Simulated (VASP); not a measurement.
Write the native input for VASP 6.6.1 that does the following.

```yaml
Task: relaxation of cell and atoms
Functional: PBE
Potentials_or_basis: VASP PAW PBE potentials, release 64 (Te)
Cutoff: 600 eV
k_mesh: 4 × 4 × 4
Occupations: gaussian, width 0.1 eV
Spin: no spin polarisation
Dipole_correction: no
Further_INCAR_settings: ALGO = Normal; EDIFF = 1e-06; IBRION = 2; EDIFFG = -0.04; NSW = 90; ISIF = 3
```

The structure of Te lies in POSCAR:

```
Te
1.0
    6.4669384210      0.0000000000      0.0000000000
    0.0000000000      6.4669384210      0.0000000000
    0.0000000000      0.0000000000      6.4669384210
Te
8
Direct
    0.5000000000      0.5000000000      0.5000000000
    0.0000000000      0.0000000000      0.0000000000
    0.2500000000      0.0000000000      0.5000000000
    0.5000000000      0.2500000000      0.0000000000
    0.5000000000      0.7500000000      0.0000000000
    0.7500000000      0.0000000000      0.5000000000
    0.0000000000      0.5000000000      0.7500000000
    0.0000000000      0.5000000000      0.2500000000
```

The input as run:

INCAR

```
SYSTEM = Te
PREC = Accurate
ENCUT = 600
EDIFF = 1E-6
ISMEAR = 0
SIGMA = 0.1
LREAL = .FALSE.
LASPH = .TRUE.
NELM = 100
ALGO = Normal
ISIF = 3
LWAVE = .FALSE.
LCHARG = .FALSE.
GGA = PE
IBRION = 2
NSW = 90
EDIFFG = -0.04
```

KPOINTS

```
regular mesh
0
G
  4 4 4
  0 0 0
```

Potentials or basis: VASP PAW PBE potentials, release 64 (Te).

Run with:

```sh
$ cat potpaw_PBE.64/Te/POTCAR > POTCAR
$ mpirun -np 1 vasp_std > vasp.out
```

It gave:

```json
{"Relaxed volume": "29.13 Å³/atom", "Relaxed cell": "a = 6.154 Å, b = 6.154 Å, c = 6.154 Å, α = 90.00°, β = 90.00°, γ = 90.00°", "Space group after relaxing (to 0.05 Å)": "Pm-3n (No. 223)", "Energy gained by relaxing": "88.4 meV/atom", "Ionic steps": "3", "Pressure after relaxing": "0.0 GPa"}
```

It took 4.4 min on 1 thread of Oxide Virtual Turin-like Processor, on a shared host, peak memory 0.41 GiB.

Refining the calculation:

The output of the VASP run above holds a warning:

```
Your highest band is occupied at some k-points! Unless you are
performing a calculation for an insulator or semiconductor, without
unoccupied bands, you have included TOO FEW BANDS!! Please increase
the parameter NBANDS in file INCAR to ensure that the highest band
is unoccupied at all k-points. It is always recommended to include
a few unoccupied bands to accelerate the convergence of
molecular-dynamics runs (even for insulators or semiconductors),
since the presence of unoccupied bands improves wavefunction
prediction and helps to suppress 'band-crossings'.
```

With 29 bands the highest one wasn't always empty. A run without an empty band can't tell whether further states should be occupied, and if they should, its results are off.

So the calculation was run again with this line in the INCAR, and nothing else changed:

```
NBANDS = 41
```

The warning no longer appears.

|  | first run | second run |
| --- | --- | --- |
| energy per atom, σ → 0 (eV) | -2.6647 | -2.6687 |
| relaxed volume per atom (Å³) | 29.13 | 29.10 |
| relaxed length of the first cell vector (Å) | 6.154 | 6.152 |

With the change the energy per atom falls by 0.0040 eV. As far as this setting goes, the second run's values are the better ones. But the second run ends far from its input cell, whose plane waves it kept, so it should be relaxed again from there. The other settings and the input cell are as before, and weren't tested.

Both runs used VASP 6.6.1, the later one in a build with local bug fixes that don't change this comparison. The second took 5.4 min on one core of an Intel Xeon Platinum 8375C, on a shared host.
